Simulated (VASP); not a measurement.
# The defect V_Rb in Rb2PtF6 (P-3m1)

Aim: the formation energy and local structure of the defect V_Rb in Rb2PtF6 (P-3m1). The start is a computed cell from the Materials Project.

Calculated with VASP 6.6.1; PBEsol; plane waves and PAW (Rb_pv, Pt, F), in the first sound run; inputs show where later runs differ.

Most raw output is cut from this account.

## 1. The host crystal

The structure is trigonal, space group P-3m1 (No. 164). Conventional cell: a = 5.925 Å, b = 5.925 Å, c = 4.766 Å, α = 90.00°, β = 90.00°, γ = 120.00°. Rb has 12 F at 2.93 to 3.02 Å nearest. Pt has 6 F at 1.96 Å nearest. Nearest to F lie 1 Pt at 1.96 Å and 4 Rb at 2.93 to 3.02 Å. Farther neighbours and most contacts between anions are not listed.

Structure file:

```xyz
9
Lattice="5.9250 0.0000 0.0000 -2.9625 5.1312 0.0000 0.0000 0.0000 4.7658" Properties=species:S:1:pos:R:3 pbc="T T T"
Rb    0.0000    3.4208    3.3884
Rb    2.9625    1.7104    1.3774
Pt    0.0000    0.0000    0.0000
F     4.5010    0.8222    3.7041
F     2.9625    3.4869    3.7041
F     1.4240    0.8222    3.7041
F    -1.5385    4.3090    1.0617
F     0.0000    1.6443    1.0617
F     1.5385    4.3090    1.0617
```

## 2. Relaxing the host crystal

First cell and atoms are relaxed at a raised cutoff, so that later runs start from this functional's own cell.

Input file INCAR:

```
SYSTEM = Rb2PtF6
PREC = Normal
ENCUT = 520
EDIFF = 1E-05
NELM = 120
ISMEAR = 0
SIGMA = 0.05
LREAL = Auto
ALGO = Fast
GGA = PS
NBANDS = 42
LORBIT = 11
LWAVE = .FALSE.
LCHARG = .FALSE.
KPAR = 2
NCORE = 2
IBRION = 2
NSW = 40
ISIF = 3
EDIFFG = -0.03
POTIM = 0.4
```

Input file POSCAR:

```
Rb2PtF6
1.0
    5.9250219000      0.0000000000      0.0000000000
   -2.9625109000      5.1312194000      0.0000000000
    0.0000000000      0.0000000000      4.7658028000
Rb Pt F
2 1 6
Direct
    0.3333333300      0.6666666700      0.7109763200
    0.6666666700      0.3333333300      0.2890236800
    0.0000000000      0.0000000000      0.0000000000
    0.8397707600      0.1602292400      0.7772196800
    0.8397707600      0.6795415200      0.7772196800
    0.3204584800      0.1602292400      0.7772196800
    0.1602292400      0.8397707600      0.2227803200
    0.1602292400      0.3204584800      0.2227803200
    0.6795415200      0.8397707600      0.2227803200
```

Input file KPOINTS:

```
Automatic mesh
0
Gamma
3 3 3
0 0 0
```

Potentials, in the order of the species: Rb_pv, Pt and F (PBE family, release 64).

Launch:

```bash
> mpirun -np 4 vasp_std
```

Elapsed: 49 s, on 4 MPI ranks of AMD EPYC 7R43, shared host; peak memory 0.59 GiB; 3.1 min of CPU time.

The gap is read on the k-mesh alone, so it is an upper bound where the band edges lie off the mesh. The PAW data sets were made with PBE, which is usual practice but a small mismatch for other functionals. The run keeps the 12 symmetry operations of its start, so it cannot find a distortion of lower symmetry.

The steps of the relaxation:

| step | energy less that of the first step (eV) | largest force (eV/Å) | pressure (GPa) | volume (Å³) |
| --- | --- | --- | --- | --- |
| 1 | 0.0000 | 0.1328 | 0.09 | 144.89 |
| 2 | -0.0030 | 0.0297 | 0.52 | 145.05 |
| 3 | -0.0033 | 0.0191 | 0.61 | 145.10 |
| 4 | -0.0055 | 0.0161 | 0.50 | 145.79 |
| 5 | -0.0084 | 0.0184 | -0.07 | 147.85 |

```csv
"conventional cell, symmetrised",before,after,change
a (Å),5.925,5.965,+0.7 %
b (Å),5.925,5.965,+0.7 %
c (Å),4.766,4.797,+0.7 %
volume (Å³/atom),16.10,16.43,+2.0 %
```

The atoms that moved most (Å, as changes of fractional coordinates times the final cell):

| atom | dx | dy | dz | length |
| --- | --- | --- | --- | --- |
| F6 | -0.012 | -0.007 | 0.009 | 0.017 |
| F9 | 0.012 | 0.007 | -0.009 | 0.017 |
| F7 | -0.012 | 0.007 | -0.009 | 0.017 |
| F4 | 0.012 | -0.007 | 0.009 | 0.017 |
| F8 | 0.000 | -0.014 | -0.009 | 0.017 |
| F5 | 0.000 | 0.014 | 0.009 | 0.017 |
| Rb1 | 0.000 | 0.000 | 0.005 | 0.005 |
| Rb2 | 0.000 | 0.000 | -0.005 | 0.005 |

The relaxed structure:

```cif
data_structure
_symmetry_space_group_name_H-M 'P 1'
_symmetry_Int_Tables_number 1
_cell_length_a 5.9654
_cell_length_b 5.9654
_cell_length_c 4.7974
_cell_angle_alpha 90.000
_cell_angle_beta 90.000
_cell_angle_gamma 120.000
_cell_volume 147.85
loop_
_atom_site_label
_atom_site_type_symbol
_atom_site_fract_x
_atom_site_fract_y
_atom_site_fract_z
_atom_site_occupancy
Rb1 Rb 0.33333 0.66667 0.71212 1
Rb2 Rb 0.66667 0.33333 0.28788 1
Pt3 Pt 0.00000 0.00000 0.00000 1
F4 F 0.84112 0.15888 0.77908 1
F5 F 0.84112 0.68224 0.77908 1
F6 F 0.31776 0.15888 0.77908 1
F7 F 0.15888 0.84112 0.22092 1
F8 F 0.15888 0.31776 0.22092 1
F9 F 0.68224 0.84112 0.22092 1
```

A gap read on the k-mesh alone can miss the band edges.

This step gave:

| Item | Value |
| --- | --- |
| electronic cycles | 37 |
| electrons | 66 |
| free energy (TOTEN) | -39.98 eV |
| Fermi energy | -1.564 eV |
| metallic | no |
| gap on the k-mesh | 2.648 eV |
| least direct gap on the k-mesh | 2.657 eV |

The run ended after 5 ionic steps, 0.008 eV below its first step, once forces and stress met EDIFFG = -0.03.

## 3. Screening in the host

Charged cells interact with their images through the host's screening, so the correction needs its dielectric constant.

Input file INCAR:

```
SYSTEM = Rb2PtF6
PREC = Accurate
ENCUT = 400
EDIFF = 1E-08
NELM = 120
ISMEAR = 0
SIGMA = 0.05
LREAL = .FALSE.
ALGO = Normal
GGA = PS
NBANDS = 42
LWAVE = .FALSE.
LCHARG = .FALSE.
KPAR = 4
LEPSILON = .TRUE.
IBRION = 8
NSW = 1
```

Input file POSCAR:

```
Rb2PtF6
1.0
    5.9654439501      0.0000000004      0.0000000000
   -2.9827219244      5.1662259203      0.0000000000
    0.0000000000      0.0000000000      4.7973520610
Rb Pt F
2 1 6
Direct
    0.3333333300      0.6666666700      0.7121175843
    0.6666666700      0.3333333300      0.2878824157
    0.0000000000      0.0000000000      0.0000000000
    0.8411202820      0.1588797180      0.7790774303
    0.8411202820      0.6822405640      0.7790774303
    0.3177594360      0.1588797180      0.7790774303
    0.1588797180      0.8411202820      0.2209225697
    0.1588797180      0.3177594360      0.2209225697
    0.6822405640      0.8411202820      0.2209225697
```

Input file KPOINTS:

```
Automatic mesh
0
Gamma
5 5 5
0 0 0
```

Launch:

```bash
> mpirun -np 4 vasp_std
```

Elapsed: 21 min, on 4 MPI ranks; peak memory 3.2 GiB.

Energies printed during the response cycles are not total energies of the cell.

Numbers from this step:

- pressure of the cell: -7.509 GPa
- largest force of the cell: 0.04353 eV/Å
- Fermi energy: -1.528 eV
- gap on the k-mesh: 2.579 eV
- least direct gap on the k-mesh: 2.594 eV

Electronic dielectric tensor with local fields:

```
2.50 0.00 0.00
0.00 2.50 0.00
0.00 0.00 2.37
```

Ionic part of the static dielectric tensor:

```
3.27 0.00 0.00
0.00 3.27 0.00
0.00 0.00 3.78
```

Born effective charge (e), principal values of the symmetric part by kind of site:

```
atom  atoms with these values    low  middle   high   mean
 Rb1                        2   1.24    1.34   1.34   1.31
 Pt3                        1   2.33    2.70   2.70   2.58
  F4                        6  -1.57   -0.54  -0.49  -0.87
```

In full for Pt3:

```
2.70 0.00 0.00
0.00 2.70 0.00
0.00 0.00 2.33
```

Infrared lines, with heights relative to the strongest:

```csv
position (cm⁻¹),lines merged,"squared mode dipole, relative"
72,2,8.0
82,2,0.0
86,1,0.0
88,2,20
92,2,0.0
200,2,0.0
208,1,0.0
233,2,0.5
245,1,4.0
250,1,0.0
269,2,7.8
559,2,0.0
563,2,100
565,1,41
580,1,0.0
```

The electrons screen with a mean of 2.45 and the ions add 3.44; the sum enters the correction.

## 4. The perfect supercell

System of this step: Rb2PtF6 (P-3m1). The cell holds 54 atoms: 12 Rb, 6 Pt and 36 F. Its edges and angles: a = 10.332 Å, b = 10.332 Å, c = 9.595 Å, α = 90.0°, β = 90.0°, γ = 120.0°. It derives from Rb2PtF6 (Rb2PtF6 (P-3m1)).

The same cell, mesh and cutoff without the defect give the energy to subtract and, in a gapped host, the band edges to count from, so that most errors cancel.

Input file INCAR:

```
SYSTEM = Rb2PtF6
PREC = Normal
ENCUT = 400
EDIFF = 1E-05
NELM = 120
ISMEAR = 0
SIGMA = 0.05
LREAL = Auto
ALGO = Fast
GGA = PS
LORBIT = 11
LWAVE = .FALSE.
LCHARG = .FALSE.
NCORE = 4
```

Input file POSCAR:

```
Rb2PtF6
1.0
    8.9481659758      5.1662259211      0.0000000000
   -8.9481658745      5.1662259199      0.0000000000
    0.0000000000      0.0000000000      9.5947041220
Rb Pt F
12 6 36
Direct
    0.3333333333      0.3333333367      0.3560587922
    0.3333333333      0.3333333367      0.8560587921
    0.6666666667      0.0000000033      0.3560587922
    0.6666666667      0.0000000033      0.8560587921
    0.0000000000      0.6666666700      0.3560587922
    0.0000000000      0.6666666700      0.8560587921
    0.3333333333      0.9999999967      0.1439412078
    0.3333333333      0.9999999967      0.6439412078
    0.6666666667      0.6666666633      0.1439412078
    0.6666666667      0.6666666633      0.6439412078
    0.0000000000      0.3333333300      0.1439412078
    0.0000000000      0.3333333300      0.6439412078
    0.0000000000      0.0000000000      0.0000000000
    0.0000000000      0.0000000000      0.5000000000
    0.3333333333      0.6666666667      0.0000000000
    0.3333333333      0.6666666667      0.5000000000
    0.6666666667      0.3333333333      0.0000000000
    0.6666666667      0.3333333333      0.5000000000
    0.3333333333      0.8255463847      0.3895387152
    0.3333333333      0.8255463847      0.8895387152
    0.6666666667      0.4922130513      0.3895387152
    0.6666666667      0.4922130513      0.8895387152
    0.0000000000      0.1588797180      0.3895387152
    0.0000000000      0.1588797180      0.8895387152
    0.5077869487      0.1744536153      0.3895387152
    0.5077869487      0.1744536153      0.8895387152
    0.8411202820      0.8411202820      0.3895387152
    0.8411202820      0.8411202820      0.8895387152
    0.1744536153      0.5077869487      0.3895387152
    0.1744536153      0.5077869487      0.8895387152
    0.1588797180      0.0000000000      0.3895387152
    0.1588797180      0.0000000000      0.8895387152
    0.4922130513      0.6666666667      0.3895387152
    0.4922130513      0.6666666667      0.8895387152
    0.8255463847      0.3333333333      0.3895387152
    0.8255463847      0.3333333333      0.8895387152
    0.3333333333      0.5077869487      0.1104612848
    0.3333333333      0.5077869487      0.6104612848
    0.6666666667      0.1744536153      0.1104612848
    0.6666666667      0.1744536153      0.6104612848
    0.0000000000      0.8411202820      0.1104612848
    0.0000000000      0.8411202820      0.6104612848
    0.1588797180      0.1588797180      0.1104612848
    0.1588797180      0.1588797180      0.6104612848
    0.4922130513      0.8255463847      0.1104612848
    0.4922130513      0.8255463847      0.6104612848
    0.8255463847      0.4922130513      0.1104612848
    0.8255463847      0.4922130513      0.6104612848
    0.5077869487      0.3333333333      0.1104612848
    0.5077869487      0.3333333333      0.6104612848
    0.8411202820      0.0000000000      0.1104612848
    0.8411202820      0.0000000000      0.6104612848
    0.1744536153      0.6666666667      0.1104612848
    0.1744536153      0.6666666667      0.6104612848
```

Input file KPOINTS:

```
Automatic mesh
0
Gamma
2 2 1
0 0 0
```

Launch:

```bash
> mpirun -np 4 vasp_std
```

Run time: 1.8 min. Hardware: 4 MPI ranks; peak memory 0.79 GiB.

This step gave:

* electronic cycles: 15
* electrons: 396
* free energy (TOTEN): -240.3780 eV
* Fermi energy: -1.507 eV
* gap on the k-mesh: 2.538 eV

No direct gap is given, since this cell folds other wave vectors onto the zone centre.

At this cutoff and mesh the cell shows a pressure of -7.4 GPa, where the relaxation had removed it: an error of the smaller basis, which host and defect cells share.

The perfect cell has a gap of 2.54 eV on this mesh, with its valence-band top at -1.822 eV, and charged states follow.

## 5. Reference Rb

This step: PBEsol; plane waves and PAW (Rb_pv) (VASP 6.6.1).

System of this step: Rb. Symmetry: Im-3m, No. 229, cubic system. The conventional cell has a = 5.590 Å, b = 5.590 Å, c = 5.590 Å, α = 90.00°, β = 90.00°, γ = 90.00°. Nearest to Rb lie 8 Rb at 4.84 Å.

The reference for Rb is its crystal, relaxed at the cutoff of the large cell.

Input file INCAR:

```
SYSTEM = Rb
PREC = Normal
ENCUT = 400
EDIFF = 1E-05
NELM = 120
ISMEAR = 1
SIGMA = 0.1
LREAL = Auto
ALGO = Fast
GGA = PS
NBANDS = 9
LORBIT = 11
LWAVE = .FALSE.
LCHARG = .FALSE.
KPAR = 4
IBRION = 2
NSW = 25
ISIF = 3
EDIFFG = -0.02
POTIM = 0.4
```

Input file POSCAR:

```
Rb
1.0
   -2.7950000000      2.7950000000      2.7950000000
    2.7950000000     -2.7950000000      2.7950000000
    2.7950000000      2.7950000000     -2.7950000000
Rb
1
Direct
    0.0000000000      0.0000000000      0.0000000000
```

Input file KPOINTS:

```
Automatic mesh
0
Gamma
7 7 7
0 0 0
```

Potentials, in the order of the species: Rb_pv (PBE family, release 64).

Launch:

```bash
> mpirun -np 4 vasp_std
```

It took 4.8 s on 4 MPI ranks; peak memory 0.41 GiB.

This run has no spin polarisation. Its electron count is odd, so without a moment it is a metal by construction. The k-mesh is coarse for a metal. The run keeps the 48 symmetry operations of its start, so it cannot find a distortion of lower symmetry.

The steps of the relaxation:

```
step  energy less that of the first step (eV)  largest force (eV/Å)  pressure (GPa)  volume (Å³)
   1                                   0.0000                0.0000           -0.05        87.34
   2                                  -0.0001                0.0000           -0.06        87.05
   3                                  -0.0002                0.0000           -0.01        86.20
```

```
conventional cell, symmetrised  before  after  change
                         a (Å)   5.590  5.566  -0.4 %
                         b (Å)   5.590  5.566  -0.4 %
                         c (Å)   5.590  5.566  -0.4 %
              volume (Å³/atom)   87.34  86.20  -1.3 %
```

Final coordinates:

```xyz
1
Lattice="-2.7828 2.7828 2.7828 2.7828 -2.7828 2.7828 2.7828 2.7828 -2.7828" Properties=species:S:1:pos:R:3 pbc="T T T"
Rb    0.0000    0.0000    0.0000
```

Numbers from this step:

```yaml
electronic_cycles: 18
electrons: 7
free_energy_toten: -1.007 eV
fermi_energy: -1.112 eV
metallic: yes
```

The run ended after 3 ionic steps, 0.000 eV below its first step, once forces and stress met EDIFFG = -0.02.

Energy at zero smearing: -1.00729 eV.

## 6. The defect cell

This step: PBEsol, spin-polarised, with small moments to start from; plane waves and PAW (Rb_pv, Pt, F) (VASP 6.6.1).

System of this step: Rb11Pt6F36 (V_Rb). The cell holds 53 atoms: 11 Rb, 6 Pt and 36 F. Its edges and angles: a = 10.332 Å, b = 10.332 Å, c = 9.595 Å, α = 90.0°, β = 90.0°, γ = 120.0°. It derives from Rb2PtF6 (Rb2PtF6 (P-3m1)). Nearest the centre at fractional (0.333, 0.333, 0.356): F34 at 2.93 Å, F30 at 2.95 Å, F20 at 2.98 Å, F28 at 2.98 Å, F18 at 2.98 Å, F22 at 2.98 Å, F21 at 2.99 Å, F52 at 2.99 Å.

Atoms within 3.3 Å of the defect's centre start slightly displaced, with symmetry off, so that a distortion can develop. The atoms relax at the host's fixed cell.

Input file INCAR:

```
SYSTEM = Rb11Pt6F36
PREC = Normal
ENCUT = 400
EDIFF = 1E-05
NELM = 120
ISMEAR = 0
SIGMA = 0.05
LREAL = Auto
ALGO = Fast
GGA = PS
ISPIN = 2
MAGMOM = 0 0 0 0 0 0 0 0 0 0 0 0 0 0 0 0 0 0 0 0.6 0 0 0 0 0 0 0 0.6 0 0.6 0 0 0 0.6 0 0 0 0 0 0 0 0 0 0 0 0 0 0 0 0 0 0 0
LMAXMIX = 4
LORBIT = 11
LWAVE = True
LCHARG = .TRUE.
NCORE = 4
IBRION = 2
NSW = 50
ISIF = 2
EDIFFG = -0.03
POTIM = 0.4
MAXMIX = 40
ISYM = 0
```

Input file POSCAR:

```
Rb11Pt6F36
1.0
    8.9481659758      5.1662259211      0.0000000000
   -8.9481658745      5.1662259199      0.0000000000
    0.0000000000      0.0000000000      9.5947041220
Rb Pt F
11 6 36
Direct
    0.0000000000      0.6666666700      0.3560587900
    0.6666666700      0.0000000000      0.3560587900
    0.0000000000      0.3333333300      0.1439412100
    0.3333333300      1.0000000000      0.1439412100
    0.6666666700      0.6666666600      0.1439412100
    0.0000000000      0.6666666700      0.8560587900
    0.3333333300      0.3333333400      0.8560587900
    0.6666666700      0.0000000000      0.8560587900
    0.0000000000      0.3333333300      0.6439412100
    0.3333333300      1.0000000000      0.6439412100
    0.6666666700      0.6666666600      0.6439412100
    0.0000000000      0.0000000000      0.0000000000
    0.3333333300      0.6666666700      0.0000000000
    0.6666666700      0.3333333300      0.0000000000
    0.0000000000      0.0000000000      0.5000000000
    0.3333333300      0.6666666700      0.5000000000
    0.6666666700      0.3333333300      0.5000000000
    0.0017874700      0.1576381700      0.3872140000
    0.3333333300      0.8255463800      0.3895387200
    0.6643668900      0.4932981600      0.3890408600
    0.1759835000      0.5075035700      0.3906498700
    0.5063145900      0.1751733100      0.3919899900
    0.8411202800      0.8411202800      0.3895387200
    0.1634043500      0.0000124000      0.3903656000
    0.4959201400      0.6714262300      0.3956679000
    0.8255463800      0.3333333300      0.3895387200
    0.0000000000      0.8411202800      0.1104612800
    0.3323208500      0.5110938800      0.1118053500
    0.6666666700      0.1744536200      0.1104612800
    0.1547516200      0.1562148300      0.1158998100
    0.4922130500      0.8255463800      0.1104612800
    0.8255463800      0.4922130500      0.1104612800
    0.1744536200      0.6666666700      0.1104612800
    0.5076758300      0.3298562900      0.1161582100
    0.8411202800      0.0000000000      0.1104612800
    0.0000000000      0.1588797200      0.8895387200
    0.3333333300      0.8255463800      0.8895387200
    0.6666666700      0.4922130500      0.8895387200
    0.1744536200      0.5077869500      0.8895387200
    0.5077869500      0.1744536200      0.8895387200
    0.8411202800      0.8411202800      0.8895387200
    0.1588797200      0.0000000000      0.8895387200
    0.4922130500      0.6666666700      0.8895387200
    0.8255463800      0.3333333300      0.8895387200
    0.0000000000      0.8411202800      0.6104612800
    0.3391512300      0.5101119300      0.6140575400
    0.6666666700      0.1744536200      0.6104612800
    0.1606679400      0.1592471900      0.6116580600
    0.4922130500      0.8255463800      0.6104612800
    0.8255463800      0.4922130500      0.6104612800
    0.1744536200      0.6666666700      0.6104612800
    0.5068975000      0.3341558100      0.6058169300
    0.8411202800      0.0000000000      0.6104612800
```

Input file KPOINTS:

```
Automatic mesh
0
Gamma
2 2 1
0 0 0
```

The projector-augmented-wave data sets are Rb_pv, Pt and F (PBE family, release 64).

Launch:

```bash
> mpirun -np 4 vasp_std
```

Run time: 50 min. Hardware: 4 MPI ranks; peak memory 1.3 GiB.

The stop cut the electronic loop of the last step short, so that step is set aside; the step before it may be unsound too where the loop had begun to diverge.

The run met its time limit with a largest force of 0.15 eV/Å at its last finished step, so it is continued.

## Going back: LASPH was left off

The input of the relaxation in step 2 doesn't set LASPH, which is off by default. Inside the PAW spheres, exchange and correlation then miss part of what the density's non-spherical shape contributes. That usually matters most for d and f shells, such as those of Pt, and VASP doesn't warn of it.

The rerun turns LASPH on. Its thresholds are tighter too, and the first input is also run with tightened thresholds, to tell their effect from the setting's. Changes to INCAR:

```diff
-EDIFF = 1E-05
+EDIFF = 1E-08
-NELM = 120
+NELM = 300
-NSW = 40
+NSW = 200
-EDIFFG = -0.03
+EDIFFG = -0.01
+LASPH = .TRUE.
```

The runs of the test:

| run | LASPH | gap (eV) | direct gap (eV) | volume (Å³/atom) | lattice constant a (Å) | wall time |
| --- | --- | --- | --- | --- | --- | --- |
| first run | off | 2.648 | 2.657 | 16.428 | 5.965 | 49 s |
| tighter thresholds | off | 2.653 | 2.662 | 16.437 | 5.966 | 98 s |
| rerun | on | 2.688 | 2.697 | 16.441 | 5.968 | 77 s |

The first run was on 4 MPI ranks of AMD EPYC 7R43 (Zen 3), shared host. The new runs used another build of VASP 6.6.1, on 4 MPI ranks of AMD EPYC (Zen 4) in a virtual machine, shared host.

Other runs of this study shared this setting, and were rerun too:

| run | quantity | first | rerun | wall time, on various hosts |
| --- | --- | --- | --- | --- |
| PBEsol dielectric run, Rb2PtF6 (step 3), with tighter thresholds too in the rerun | gap (eV) | 2.579 | 2.618 | 21 min (4 ranks) → 10 min (8 ranks) |
|  | direct gap (eV) | 2.594 | 2.633 |  |
| PBEsol single point, Rb2PtF6 (step 4), with tighter thresholds too in the rerun | gap (eV) | 2.538 | 2.577 | 1.8 min (4 ranks) → 1.8 min (4 ranks) |
| PBEsol relaxation, Rb (step 5) | volume (Å³/atom) | 86.203 | 86.203 | 4.8 s (4 ranks) → 4.4 s (4 ranks) |
|  | lattice constant a (Å) | 5.566 | 5.566 |  |

The gap goes from 2.648 to 2.688 eV (+1.5 %) and the direct gap goes from 2.657 to 2.697 eV (+1.5 %). The new values replace the first ones. The other numbers above are still those of the first settings.

[end of part 1 of 2]

[Lines on the potential files, build, host, timing and source positions are cut from VASP's logs without a mark.]

[Logs are printed without paths, hosts, clocks, repeated set-up lines and the standing remarks that a program may print on its own settings, such as how far it seeks lower states.]

[Hosts, paths, dates, database ids (printed as entryN), source tags and the programs' standing remarks are cut or masked in the printed files.]

[Runs that stopped without an error message from VASP are left out.]

[In band tables of VASP the shares of atoms and orbitals are scaled to a sum of 1 inside the atoms' spheres.]
